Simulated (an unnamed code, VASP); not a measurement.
## Cross-check of ZnCl2 between VASP and the unnamed code

Aim: how closely do two programs agree when they are given the same cell, functional and k mesh? Of the first pair: The structure shown is the start of the unnamed-code relaxation below; VASP solves that cell, so the two are compared at the walk's first step.

Method: plane waves, with VASP 6.6.1 beside it; PBE, in the unnamed code.

## Step 1: The starting structure

The cell holds 3 atoms: 1 Zn and 2 Cl. Its edges and angles: a = 3.631 Å, b = 3.631 Å, c = 29.289 Å, α = 90.0°, β = 90.0°, γ = 60.0°. Vacuum lies along c. The height across the vacuum is the one that the program set for its solve, not the one typed.

## Step 2: unnamed code: relaxation, PBE

The unnamed code runs on its default PAW (the set named soft_2) files.

The two programs are compared at the cell with which this relaxation starts, whose forces are those of its first step.

input.yaml reads:

```yaml
crystal:
  lattice:
    - [3.63094828, 0.0, 0.0]
    - [1.81547414, 3.14449344, 0.0]
    - [0.0, 0.0, 18.91]
  atoms:
    - { symbol: Zn, position: [0.66666667, 0.66666667, 0.5] }
    - { symbol: Cl, position: [0.0, 0.0, 0.5725656] }
    - { symbol: Cl, position: [0.33333333, 0.33333333, 0.4274344] }
  periodic: [true, true, false]
kpoints:
  mp_grid: { grid: [8, 8, 1] }
scf:
  occupations: { method: fermi_dirac, width: 0.05 }
hamiltonian:
  xc: pbe
  pseudopotentials: { kind: paw }
output:
  forces: true
  stress: true
relax:
  f_tol: 0.02
  max_steps: 50
  cell: {}
```

Command:

```bash
$ dft run input.yaml --threads 4 --pin off --max-ram 8192MiB --backend cpu --events-out ev --progress --plain --runs-dir out
```

Some long numbers in the logs are rounded to 6 decimals here.

The program printed:

```text
Warning: crystal.periodic: the lattice vector that does not repeat stood 0.000° off the slab's normal, 18.910 Å along it as the deck builds it. The run solves the slab on a vector along the normal, 29.289 Å long, with every atom where it was (on the deck's vector they left 16.17 Å outside them, and the widest stretch free of ions among them is 1.37 Å). A fractional position that the run reports is one of the run's ce [...]
crystal.periodic: the lattice vector that does not repeat stood 0.000° off the slab's normal, 18.910 Å along it as the deck builds it. The run solves the slab on a vector along the normal, 29.289 Å long, with every atom where it was (on the deck's vector they left 16.17 Å outside them, and the widest stretch free of ions among them is 1.37 Å). A fractional position that the run reports is one of the run's cell, which [...]
Engine: dft, x86_64-unknown-linux-gnu
Pseudopotentials: kind: paw
Pseudopotential: Zn, paw, valence charge 12, recommended cutoff 420 eV (normal), Zn.paw
Pseudopotential: Cl, paw, valence charge 7, recommended cutoff 420 eV (normal), Cl.paw
Functional definition: PBE
  parameter kappa = 0.804
  parameter beta = 0.066725
  exchange = pbe_x(kappa = kappa, mu = beta*pi^2/3)
  correlation = pbe_c(beta = beta)
Crystal: 3 atoms, lattice volume = 334.405 Å³
Basis set: ecut = 420 eV, 6457 PW (Γ), exchange–correlation on 50×50×400 points (8 copies of the dense FFT grid, shifted against one another)
Bands: 17, of which v1, the nominal top of the filled ones, is band 13 counted from 1 (12 counted from 0)
Symmetry: 12 space group operations
Space group: P-3m1 (ITA 164), of the structure as read, at distance tolerance 6.9e-5 Å
k-points: 10 of 64
Non-local potential: Zn, projectors of the file, l = 0: 2, l = 1: 2, l = 2: 3, l = 3: 1
Non-local potential: Cl, projectors of the file, l = 0: 2, l = 1: 2, l = 2: 2
PAW form: soft (Blöchl's): semilocal exchange-correlation on the pseudo side does not see the compensation charge
PAW one-centre angular grid: Zn, 590 points (default); XC on 64 Gauss nodes
PAW one-centre angular grid: Cl, 110 points (default); XC on 64 Gauss nodes
Initial density: superposition of atomic densities (neutral atoms: chi_scale 0, normalization atom), corrected by the library's trained network
Initial wavefunctions: pseudopotential atomic-orbital guess
Functional: x = pbe(κ = 0.804, μ = 0.219515), c = pbe(β = 0.066725)
SCF iter   1: F=—  HF=-5481.281589 eV  |F-HF|=—  |Δ(HF+E_count)|=         —  Δρ=5.30e-4  dr2=6.55e-4  ethr=1.77e-3  ⟨swp⟩=12.8  Hψ=1528  notcnv=0
preconditioner: auto → none  [insulator: Δε(μ)=4.360 eV  Ē_g=12.140 eV  σ=0.050 eV  W_gap=1.00  n_scr=16 (ndim 8)  ℏωp=10.4 eV  f_vac=0.784  D(μ)=0.00/eV (n_scr^D=0)  ε∞_Penn≈1.7]
SCF iter   2: F=—  HF=-5481.283139 eV  |F-HF|=—  |Δ(HF+E_count)|=   1.55e-3  Δρ=3.44e-4  dr2=9.16e-4  ethr=2.52e-6  ⟨swp⟩=3.6  Hψ=586  notcnv=0
SCF iter   3: F=—  HF=-5481.282956 eV  |F-HF|=—  |Δ(HF+E_count)|=   1.82e-4  Δρ=1.72e-4  dr2=4.72e-5  ethr=2.52e-6  ⟨swp⟩=2.7  Hψ=273  notcnv=0
SCF iter   4: F=—  HF=-5481.283022 eV  |F-HF|=—  |Δ(HF+E_count)|=   6.59e-5  Δρ=6.50e-5  dr2=3.88e-5  ethr=1.81e-7  ⟨swp⟩=3.0  Hψ=386  notcnv=0
SCF iter   5: F=—  HF=-5481.283015 eV  |F-HF|=—  |Δ(HF+E_count)|=   6.73e-6  Δρ=4.70e-5  dr2=3.89e-6  ethr=1.49e-7  ⟨swp⟩=2.4  Hψ=309  notcnv=0
SCF iter   6: F=-5481.283015 eV  HF=-5481.283015 eV  |F-HF|=1.13e-7  |Δ(HF+E_count)|=   6.94e-7  Δρ=5.78e-6  dr2=9.94e-8  ethr=3.85e-10  ⟨swp⟩=6.0  Hψ=1070  notcnv=0
SCF 1 converged in 6 iterations: F = -5481.283015 eV  dr2 = 9.94e-8
  greatest PAW one-centre occupation: 0.990 electrons in one spin orbital (limit 2), on the Zn atom at site 0 (counted from 0), in its partial waves of l = 2
relax step   1: F+E_penalty+E_count = -5481.28301490 eV  Δ(F+E_penalty+E_count) = +0.000e0 eV  max|allowed force component| = 1.119e-1 eV/Å  Δτ_max = 0.0000 Å  P = -0.663 N/m  Ω = 334.405 Å³  fix = [c, alpha, beta]  reactions: c -0.000 N/m  (6 SCF iters, dr2 threshold 1.00e-7 eV, accepted)
[...]
relax step   2: F+E_penalty+E_count = -5481.28651736 eV  Δ(F+E_penalty+E_count) = -3.502e-3 eV  max|allowed force component| = 1.012e-2 eV/Å  Δτ_max = 0.0102 Å  P = -0.301 N/m  Ω = 332.340 Å³  energy of the carried Pulay correction = +1.196e-4 eV  fix = [c, alpha, beta]  reactions: c -0.000 N/m  (5 SCF iters, dr2 threshold 3.00e-7 eV, accepted)
[...]
relax step   3: F+E_penalty+E_count = -5481.28765392 eV  Δ(F+E_penalty+E_count) = -1.137e-3 eV  max|allowed force component| = 1.102e-2 eV/Å  Δτ_max = 0.0028 Å  P = -0.037 N/m  Ω = 329.644 Å³  energy of the carried Pulay correction = +2.769e-4 eV  fix = [c, alpha, beta]  reactions: c -0.000 N/m  (5 SCF iters, dr2 threshold 1.40e-7 eV, accepted)
[...]
relax step   4: F+E_penalty+E_count = -5481.28737651 eV  Δ(F+E_penalty+E_count) = +2.774e-4 eV  max|allowed force component| = 1.114e-2 eV/Å  Δτ_max = 0.0000 Å  P = -0.037 N/m  Ω = 329.644 Å³  fix = [c, alpha, beta]  reactions: c -0.000 N/m  stress off target by 3.69e-2 N/m on what of the cell is left free  SCF on the basis re-selected at this cell (its energy is not comparable with the rows above)  (6 SCF iters)
basis re-selected at this cell: Δ(F+E_penalty+E_count) = +2.774e-4 eV, ΔP = -0.000 N/m vs the last step (what re-selecting the basis moved, of the pressure what is left beyond the Pulay correction that the steps carried, after the strain that the cell walked since its last selection, with what the two solves' SCF thresholds leave and, on support functions, any second-order correction that the steps lacked; it is no m [...]
SCF converged after 6 iterations
Free energy (F): -5481.287377 eV
Harris-Foulkes:  -5481.287377 eV  (|F-HF|=3.37e-11)
Internal energy: -5481.287377 eV  (E = F + TS)
E sigma→0 (E₀):  -5481.287377 eV
Fermi energy:    -5.596308 eV
--- Per-component energies (eV) ---
  E_band       = -323.528136
  E_kinetic    = 451.963427
  E_local      = -35106.572875  (includes V_loc(G=0)·N_el)
  E_nonlocal   = 676.596285
  E_hartree    = 17173.931078
  E_xc         = -349.447207
  E_vxc        = -293.518575  (∫ρ·V_xc dr)
  E_paw        = -3151.806291  (= ΣΔE_a)
  E_vpaw       = -399.858441  (= ΣTr[D̂ρ^β])
  E_aug_tail   = -0.000180  (compensation charges beyond the density's cutoff)
  E_ewald      = 14824.048387
  E_smearing   = -0.000000  (= −TS)
  E_closure    = -0.000000  (closes the sum)
  Σ components = -5481.287377   (vs F -5481.287377, Δ=0.00e0)
--- Forces (eV/Å), atoms counted from 1 ---
  atom   1  Zn     0.00000000     0.00000000     0.00000000
  atom   2  Cl    -0.00000000    -0.00000000     0.01114284
  atom   3  Cl    -0.00000000     0.00000000    -0.01114284
  max |Σ_I F_I| component: 4.63e-17 eV/Å
--- 2D stress c σ (N/m, compression-positive) ---
       -0.036926       0.000000       0.000000
        0.000000      -0.036926      -0.000000
        0.000000      -0.000000      -0.000000
  P = ½ c Tr σ = -0.0369 N/m
--- Relaxed structure (3 steps of the walk, 3 accepted, 1 SCFs on fresh bases) ---
  F+E_penalty+E_count = -5481.28737651 eV   max|allowed force component| = 1.114e-2 eV/Å   (the final SCF, on the basis selected at the relaxed cell)
  cell:  # Å, volume = 329.6441 Å³
    - [3.605007, 0, 0]
    - [1.802503, 3.122027, 0]
    - [0, 0, 29.288861984]
  atoms:
    - { symbol: Zn, position: [0.666667, 0.666667, 0.322819] }
    - { symbol: Cl, position: [1.5109444017439869e-19, 0, 0.369417] }
    - { symbol: Cl, position: [0.333333, 0.333333, 0.276221] }
```

It took 4.3 s on 4 threads of Intel Xeon Platinum 8488C (Sapphire Rapids), shared host; peak memory 0.65 GiB.

## Step 3: VASP: single point, PBE, start cell, pair 1

The same cell, functional, mesh and smearing now go to VASP, with its own data sets.

Lines of VASP's logs that name or quote its potential files are left out.

INCAR reads:

```
SYSTEM = ZnCl2
PREC = Accurate
ENCUT = 400
EDIFF = 1E-06
NELM = 120
ISMEAR = -1
SIGMA = 0.05
LREAL = .FALSE.
ALGO = Normal
GGA = PE
NBANDS = 19
LORBIT = 11
LWAVE = .FALSE.
LCHARG = .FALSE.
ISIF = 2
LDIPOL = .TRUE.
IDIPOL = 3
DIPOL = 0.5 0.5 0.323
LVHAR = .TRUE.
LASPH = .TRUE.
GGA_COMPAT = .FALSE.
EFERMI = MIDGAP
NELMDL = -8
KPAR = 2
```

POSCAR reads:

```
ZnCl2
1.0
    3.6309480000      0.0000000000      0.0000000000
    1.8154740000      3.1444930000      0.0000000000
    0.0000000000      0.0000000000     29.2888620000
Zn Cl
1 2
Direct
    0.6666666137      0.6666667727      0.3228189610
    0.0000000000      0.0000000000      0.3696700473
    0.3333333863      0.3333332273      0.2759678748
```

KPOINTS reads:

```
Automatic mesh
0
Gamma
8 8 1
0 0 0
```

Potentials, in the order of the species: Zn and Cl (PBE family, release 64).

Command:

```bash
$ mpirun -np 2 vasp_std
```

The program printed:

```text
[banner, memory and clock lines left out]
running    2 mpi-ranks, on    1 nodes
 distrk:  each k-point on    1 cores,    2 groups
 distr:  one band on    1 cores,    1 groups

 POSCAR found type information on POSCAR ZnCl
 POSCAR found :  2 types and       3 ions
 LDA part: xc-table for (Slater+PW92), standard interpolation
 POSCAR, INCAR and KPOINTS ok, starting setup
 FFT: planning ... GRIDC
 FFT: planning ... GRID_SOFT
 FFT: planning ... GRID
 WAVECAR not read
 entering main loop
       N       E                     dE             d eps       ncg     rms          rms(c)
DAV:   1     0.174476691297E+03    0.17448E+03   -0.82749E+03   404   0.818E+02
DAV:   2     0.190171763848E+02   -0.15546E+03   -0.15083E+03   519   0.202E+02
DAV:   3    -0.783799046595E+01   -0.26855E+02   -0.26772E+02   436   0.853E+01
DAV:   4    -0.854996204262E+01   -0.71197E+00   -0.71147E+00   509   0.177E+01
DAV:   5    -0.856065460796E+01   -0.10693E-01   -0.10692E-01   497   0.211E+00
DAV:   6    -0.856100935792E+01   -0.35475E-03   -0.35474E-03   552   0.363E-01
DAV:   7    -0.856102847842E+01   -0.19120E-04   -0.19120E-04   570   0.745E-02
DAV:   8    -0.856102894539E+01   -0.46697E-06   -0.46698E-06   504   0.945E-03    0.660E+00
DAV:   9    -0.803829816551E+01    0.52273E+00   -0.10365E+00   548   0.361E+01    0.514E+00
DAV:  10    -0.802214560515E+01    0.16153E-01   -0.77250E-01   489   0.650E+00    0.175E+00
DAV:  11    -0.801283956777E+01    0.93060E-02   -0.11802E-01   488   0.518E+00    0.366E-01
DAV:  12    -0.801183057836E+01    0.10090E-02   -0.18732E-02   530   0.325E+00    0.164E-01
DAV:  13    -0.801206188015E+01   -0.23130E-03   -0.22233E-03   453   0.658E-01    0.576E-02
DAV:  14    -0.801237756684E+01   -0.31569E-03   -0.32952E-04   485   0.209E-01    0.347E-02
DAV:  15    -0.801260013292E+01   -0.22257E-03   -0.10282E-04   472   0.153E-01    0.152E-02
DAV:  16    -0.801267279590E+01   -0.72663E-04   -0.30336E-05   524   0.131E-01    0.725E-03
DAV:  17    -0.801288659495E+01   -0.21380E-03   -0.66636E-05   466   0.366E-02    0.466E-03
DAV:  18    -0.801293971533E+01   -0.53120E-04   -0.90672E-06   483   0.129E-02    0.437E-03
DAV:  19    -0.801297518213E+01   -0.35467E-04   -0.62224E-06   418   0.284E-02    0.198E-03
DAV:  20    -0.801298295179E+01   -0.77697E-05   -0.95914E-07   426   0.885E-03    0.188E-03
DAV:  21    -0.801298645618E+01   -0.35044E-05   -0.94730E-07   394   0.187E-02    0.579E-04
DAV:  22    -0.801298690400E+01   -0.44782E-06   -0.60234E-08   453   0.169E-03
   1 F= -.80129869E+01 E0= -.80129869E+01  d E =-.762718E-20
```

(Part 1 of 2 ends here.)

[Lines on the potential files, build, host, timing and source positions are cut from VASP's logs without a mark.]

[Logs are printed without paths, hosts, clocks, repeated set-up lines and the standing remarks that a program may print on its own settings, such as how far it seeks lower states.]

[Hosts, paths, dates, database ids (printed as entryN), source tags and the programs' standing remarks are cut or masked in the printed files.]

[VASP runs that did not converge can be left out without a line of their own.]
